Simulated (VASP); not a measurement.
# BAs (F-43m) in VASP: dielectric tensor with r2SCAN

Aim: the dielectric tensor of BAs with r2SCAN.

All numbers are computed with VASP 6.6.1; they aren't measurements. Logs are shortened: lines on timing, memory, paths and dates and some standing lists are left out, and cuts for length are marked.

### Step 1. The cell of the first run

It takes space group F-43m (No. 216, cubic). Conventional cell: a = 4.784 Å, b = 4.784 Å, c = 4.784 Å, α = 90.00°, β = 90.00°, γ = 90.00°. Within 2.7 Å of B (site symmetry -43m) lie 4 As at 2.07 Å. Within 2.7 Å of As (site symmetry -43m) lie 4 B at 2.07 Å.

### Step 2. Dielectric tensor, r2SCAN

Input file INCAR:

```
ALGO     = Normal         # electronic algorithm
EDIFF    = 1E-8           # SCF threshold, eV
ENCUT    = 520            # plane-wave cutoff, eV
ISIF     = 2              # what is computed and relaxed
ISMEAR   = 0              # smearing method
LASPH    = T              # aspherical terms in the spheres
LCALCEPS = T            
LCHARG   = F              # write CHGCAR
LMIXTAU  = T            
LREAL    = F              # projectors in reciprocal space
LWAVE    = F              # write WAVECAR
METAGGA  = R2SCAN         # meta-GGA
NELM     = 60             # most SCF steps
PREC     = Accurate       # precision mode
SIGMA    = 0.01           # smearing width, eV
```

Input file KPOINTS:

```
k-points
0
Gamma
  8 8 8
```

Input file POSCAR:

```
BAs
1.0
    0.0000000000      2.3918698983      2.3918698983
    2.3918698983      0.0000000000      2.3918698983
    2.3918698983      2.3918698983      0.0000000000
B As
1 1
Direct
    0.0000000000      0.0000000000      0.0000000000
    0.2500000000      0.2500000000      0.2500000000
```

Potentials or basis: VASP PAW PBE potentials, release 64 (B, As).

Command:

```bash
cat potpaw_PBE.64/B/POTCAR potpaw_PBE.64/As/POTCAR > POTCAR
mpirun -np 1 vasp_std > vasp.out
```

OUTCAR:

```text
EDIFF = 1E-8
   ENCUT = 520
   ISIF = 2
   ISMEAR = 0
   LASPH = T
   LREAL = F
   METAGGA = R2SCAN
   NELM = 60
   PREC = Accurate

 ion  position               nearest neighbor table
   1  0.000  0.000  0.000-   2 2.07   2 2.07   2 2.07   2 2.07
   2  0.250  0.250  0.250-   1 2.07   1 2.07   1 2.07   1 2.07

  LATTYP: Found a face centered cubic cell.
 ALAT       =     4.7837397966

  Lattice vectors:

 A1 = (   0.0000000000,   2.3918698983,   2.3918698983)
 A2 = (   2.3918698983,   0.0000000000,   2.3918698983)
 A3 = (   2.3918698983,   2.3918698983,   0.0000000000)

Analysis of symmetry for initial positions (statically):
=====================================================================
 Subroutine PRICEL returns:
 Original cell was already a primitive cell.

 Routine SETGRP: Setting up the symmetry group for a
 face centered cubic supercell.

 Subroutine GETGRP returns: Found 24 space group operations
 (whereof 24 operations were pure point group operations)
 out of a pool of 48 trial point group operations.

The static configuration has the point symmetry T_d .

Analysis of symmetry for dynamics (positions and initial velocities):
=====================================================================
 Subroutine PRICEL returns:
 Original cell was already a primitive cell.

 Routine SETGRP: Setting up the symmetry group for a
 face centered cubic supercell.

 Subroutine GETGRP returns: Found 24 space group operations
 (whereof 24 operations were pure point group operations)
 out of a pool of 48 trial point group operations.

The dynamic configuration has the point symmetry T_d .

 Subroutine INISYM returns: Found 24 space group operations
 (whereof 24 operations are pure point group operations),
 and found     1 'primitive' translations

----------------------------------------------------------------------------------------

                                     Primitive cell

  volume of cell :      27.3680

  direct lattice vectors                    reciprocal lattice vectors
     0.000000000  2.391869898  2.391869898    -0.209041470  0.209041470  0.209041470
     2.391869898  0.000000000  2.391869898     0.209041470 -0.209041470  0.209041470
     2.391869898  2.391869898  0.000000000     0.209041470  0.209041470 -0.209041470

  length of vectors
     3.382614850  3.382614850  3.382614850     0.362070447  0.362070447  0.362070447

  position of ions in fractional coordinates (direct lattice)
     0.000000000  0.000000000  0.000000000
     0.250000000  0.250000000  0.250000000

  ion indices of the primitive-cell ions
   primitive index   ion index
                 1           1
                 2           2

----------------------------------------------------------------------------------------

 KPOINTS: k-points

Automatic generation of k-mesh.
 Grid dimensions read from file:
 generate k-points for:    8    8    8

 Generating k-lattice:

  Cartesian coordinates                     Fractional coordinates (reciprocal lattice)
    -0.026130184  0.026130184  0.026130184     0.125000000  0.000000000  0.000000000
     0.026130184 -0.026130184  0.026130184     0.000000000  0.125000000  0.000000000
     0.026130184  0.026130184 -0.026130184     0.000000000  0.000000000  0.125000000

  Length of vectors
     0.045258806  0.045258806  0.045258806

  Shift w.r.t. Gamma in fractional coordinates (k-lattice)
     0.000000000  0.000000000  0.000000000

 Subroutine IBZKPT returns following result:
 ===========================================

 Found     29 irreducible k-points:

 Following reciprocal coordinates:
            Coordinates               Weight
  0.000000  0.000000  0.000000      1.000000
  0.125000  0.000000  0.000000      8.000000
  0.250000  0.000000  0.000000      8.000000
  0.375000  0.000000  0.000000      8.000000
  0.500000  0.000000  0.000000      4.000000
  0.125000  0.125000  0.000000      6.000000
[... 16 lines left out ...]
  0.500000  0.250000  0.125000     48.000000
 -0.375000  0.250000  0.125000     24.000000
 [... further k-points ...]
   k-points           NKPTS =     29   k-points in BZ     NKDIM =     29   number of bands    NBANDS=      8
   number of dos      NEDOS =    301   number of ions     NIONS =      2
   total plane-waves  NPLWV =  21952
   dimension x,y,z NGX =    28 NGY =   28 NGZ =   28
   dimension x,y,z NGXF=    56 NGYF=   56 NGZF=   56
   ions per type =               1   1
   NGX,Y,Z   is equivalent  to a cutoff of  13.76, 13.76, 13.76 a.u.
   NGXF,Y,Z  is equivalent  to a cutoff of  27.52, 27.52, 27.52 a.u.
 SYSTEM =  unknown system
   PREC   = accura    normal or accurate (medium, high low for compatibility)
   ISTART =      0    job   : 0-new  1-cont  2-samecut
   ICHARG =      2    charge: 1-file 2-atom 10-const
   ISPIN  =      1    spin polarized calculation?
   LNONCOLLINEAR =      F non collinear calculations
   LSORBIT =      F    spin-orbit coupling
   LASPH  =      T    aspherical Exc in radial PAW
   ENCUT  =  520.0 eV  38.22 Ry    6.18 a.u.   6.29  6.29  6.29*2*pi/ulx,y,z
   NELM   =     60;   NELMIN=  2; NELMDL= -5     # of ELM steps
   EDIFF  = 0.1E-07   stopping-criterion for ELM
   LREAL  =      F    real-space projection
   EDIFFG = 0.1E-06   stopping-criterion for IOM
   NSW    =      0    number of steps for IOM
   IBRION =     -1    ionic relax: 0-MD 1-quasi-New 2-CG
   NFREE  =      0    steps in history (QN), initial steepest desc. (CG)
   ISIF   =      2    stress and relaxation
   ISYM   =      2    0-nonsym 1-usesym 2-fastsym
   POTIM  = 0.5000    time-step for ionic-motion
   TEBEG  =    0.0;   TEEND  =   0.0 temperature during run
   PSTRESS=    0.0 pullay stress
   NELECT =       8.0000    total number of electrons
   NUPDOWN=      -1.0000    fix difference up-down
   EMIN   =  10.00;   EMAX   =-10.00  energy-range for DOS
   EFERMI =   0.00;   METHOD = LEGACY
   ISMEAR =     0;   SIGMA  =   0.01  broadening in eV -4-tet -1-fermi 0-gaus
   EFERMI_NEDOS =   21; number of points for ismear=-14 and -15
   IALGO  =     38    algorithm
   IMIX   =      4    mixing-type and parameters
     AMIX     =   0.40;   BMIX     =  1.00
     AMIX_MAG =   1.60;   BMIX_MAG =  1.00
  volume/ion in A,a.u.               =      13.68        92.34
  Fermi-wavevector in a.u.,A,eV,Ry     =   1.086486  2.053160 16.061008  1.180451
  Thomas-Fermi vector in A             =   2.222623
   LORBIT       =      0    0 simple, 1 ext, 2 COOP (PROOUT), +10 PAW based schemes
   METAGGA = R2SCAN    functional components
   LHFCALC =     F    Hartree Fock is set to
   AEXX    =    0.0000 exact exchange contribution
   IVDW    =     0    specifies the selected vdW correction
   LEPSILON=     F    determine dielectric tensor
   LRPA    =     F    only Hartree local field effects (RPA)
   LRPA       =     F
 non-spin polarized calculation
 Gauss-broadening in eV      SIGMA  =   0.01
  energy-cutoff  :      520.00
  volume of cell :       27.37
 maximum number of plane-waves:       754
 NGX is ok and might be reduce to    28
   NGX = 13   NGY = 13   NGZ = 13

 number of electron       8.0000000 magnetization

 Free energy of the ion-electron system (eV)
  ---------------------------------------------------
  ext. energy  EPLUGINS =         0.00000000
  ---------------------------------------------------
  free energy    TOTEN  =       -22.25409321 eV

  energy without entropy =      -22.25409321  energy(sigma->0) =      -22.25409321

 E-fermi :   6.0300     XC(G=0): -11.1138

 val. band max:        5.9776330983   @ k =   0.0000   0.0000   0.0000
 cond. band min:   10000.0000000000   @ k =   0.0000   0.0000   0.0000
 fundamental gap:   9994.0223669017
 Fermi energy:         6.0300186348

 k-point     1 :       0.0000    0.0000    0.0000
  band No.  band energies     occupation
      1     -10.1410      2.00000
      2       5.9772      2.00000
      3       5.9773      2.00000
      4       5.9776      2.00000
      5   10000.0000      0.00000
      6   10000.0000      0.00000
      7   10000.0000      0.00000
      8   10000.0000      0.00000
[... 243 lines left out ...]
 k-point    24 :      -0.3750    0.2500    0.1250
  band No.  band energies     occupation
      1      -6.5218      2.00000
      2      -2.7426      2.00000
      3       1.2005      2.00000
      4       2.7511      2.00000
      5   10000.0000      0.00000
      6   10000.0000      0.00000
      7   10000.0000      0.00000
      8   10000.0000      0.00000

 [... further k-points ...]

------------------------ aborting loop because EDIFF is reached ----------------------------------------

            Ionic dipole moment: p[ion]=(     5.97967     5.97967     5.97967 ) |e| Angst

 Total electronic dipole moment: p[elc]=(     0.00395     0.00395     0.01634 ) |e| Angst

 MACROSCOPIC STATIC DIELECTRIC TENSOR (including local field effects)
 ------------------------------------------------------
           9.202426     0.000000    -0.000000
          -0.000000     9.202426    -0.000000
          -0.000000     0.000000     9.202426
 ------------------------------------------------------

 PIEZOELECTRIC TENSOR (including local field effects) (e Angst)
          XX          YY          ZZ          XY          YZ          ZX
  --------------------------------------------------------------------------------
  x     0.00000     0.00000     0.00000     0.00000     0.01910     0.00000
  y    -0.00000     0.00000    -0.00000     0.00000     0.00000     0.01910
  z     0.00000     0.00000     0.00000     0.01910     0.00000     0.00000

 PIEZOELECTRIC TENSOR (including local field effects) (C/m^2)
          XX          YY          ZZ          XY          YZ          ZX
  --------------------------------------------------------------------------------
  x     0.00000     0.00000     0.00000     0.00000     0.01118     0.00000
  y    -0.00000     0.00000    -0.00000     0.00000     0.00000     0.01118
  z     0.00000     0.00000     0.00000     0.01118     0.00000     0.00000

 BORN EFFECTIVE CHARGES (including local field effects) (in |e|, cummulative output)
 ---------------------------------------------------------------------------------
 ion    1
    1    -0.39892    -0.00000    -0.00000
    2     0.00000    -0.39892    -0.00000
    3    -0.00000    -0.00000    -0.39892
 ion    2
    1     0.39892    -0.00000    -0.00000
    2     0.00000     0.39892     0.00000
    3     0.00000     0.00000     0.39892

  FORCE on cell =-STRESS in cart. coord.  units (eV):
  Direction    XX          YY          ZZ          XY          YZ          ZX
  --------------------------------------------------------------------------------------
  -------------------------------------------------------------------------------------
  Total        0.0435009      0.0435009      0.0435009     -0.0000000     -0.0000000     -0.0000000
  in kB        2.5466343      2.5466343      2.5466343     -0.0000000     -0.0000000     -0.0000000
  external PRESSURE =       2.5466343 kB  Pullay stress =       0.0000000 kB

 VOLUME and BASIS-vectors are now :
 -----------------------------------------------------------------------------
  energy-cutoff  :      520.00
  volume of cell :       27.37
      direct lattice vectors                 reciprocal lattice vectors
     0.000000000  2.391869898  2.391869898    -0.209041470  0.209041470  0.209041470
     2.391869898  0.000000000  2.391869898     0.209041470 -0.209041470  0.209041470
     2.391869898  2.391869898  0.000000000     0.209041470  0.209041470 -0.209041470

 POSITION                                       TOTAL-FORCE (eV/Angst)
 -----------------------------------------------------------------------------------
      0.00000      0.00000      0.00000         0.000000      0.000000      0.000000
      1.19593      1.19593      1.19593        -0.000000     -0.000000     -0.000000
 -----------------------------------------------------------------------------------
    total drift:                               -0.000000     -0.000000     -0.000000

  FREE ENERGIE OF THE ION-ELECTRON SYSTEM (eV)
  ---------------------------------------------------
  free  energy   TOTEN  =       -22.2540932097 eV

  energy  without entropy=      -22.2540932097  energy(sigma->0) =      -22.25409321
```

Run time: 18 min. Hardware: 1 thread of Intel Xeon 6975P-C (Granite Rapids), shared host; peak memory 0.3 GiB.

What came out:

* Band gap on the k mesh: 1.39 eV (least direct gap 3.44 eV)
* Electronic dielectric tensor (diagonal): 9.20
* Born charges (mean of the diagonal): B -0.40; As +0.40 e

Levels at points of the mesh, in eV from the valence-band top:
```
           k point  band 1  band 2  band 3  band 4  band 5  band 6  band 7  band 8
(0.00, 0.00, 0.00)  -16.12    0.00    0.00    0.00    3.44    3.44    3.44    5.10
(0.50, 0.00, 0.00)  -13.11   -9.21   -1.93   -1.93    2.95    5.05    5.05    9.57
(0.50, 0.50, 0.00)  -11.68   -9.04   -4.29   -4.29    1.62    1.70   12.12   12.12
```

Electronic dielectric tensor:
```
9.20 0.00 0.00
0.00 9.20 0.00
0.00 0.00 9.20
```

Born effective charge tensors (e):
atom 1, B
```
-0.40  0.00  0.00
 0.00 -0.40  0.00
 0.00  0.00 -0.40
```
atom 2, As
```
0.40 0.00 0.00
0.00 0.40 0.00
0.00 0.00 0.40
```

Dipole moments of the cell (e·Å, modulo the quantum; the electronic one includes what the last applied field induces): ionic 5.980, 5.980, 5.980; electronic 0.004, 0.004, 0.016

Caveat: the PAW data sets were made with another functional, which shifts forces and pressure a little. A k mesh can miss the band edges.

Where the log of VASP gives a gap of about 10000 eV, its empty bands hold a placeholder energy. The results here don't use that gap.

Checking the settings:

There is a warning in the output of the VASP run above:

```
One or more components of EFIELD_PEAD are too large for comfort. In
all probability, you are too near to the onset of Zener tunneling.
Possible SOLUTIONS:
) Choose a smaller electric field.
) Use a less dense grid of k-points.
```

The finite field is too strong for this gap and k mesh. Near the onset of Zener tunnelling the polarised state is no longer stable, and the response needn't be linear. A weaker field also needs a tight EDIFF, as the signal shrinks with it.

The run was repeated with this line in the INCAR, all else as before:

```
EFIELD_PEAD = 0.002 0.002 0.002
```

The warning no longer appears.

|  | first run | second run |
| --- | --- | --- |
| electronic dielectric constant, mean of the diagonal | 9.20 | 9.18 |
| largest Born charge in size, mean of the diagonal (e) | 0.40 | 0.40 |

Here the values hardly move, which could only be known by checking.

Both runs used VASP 6.6.1, the later one in a build with local bug fixes. The second took 8.2 min on one core of an Intel Xeon 6975P-C, on a shared host.
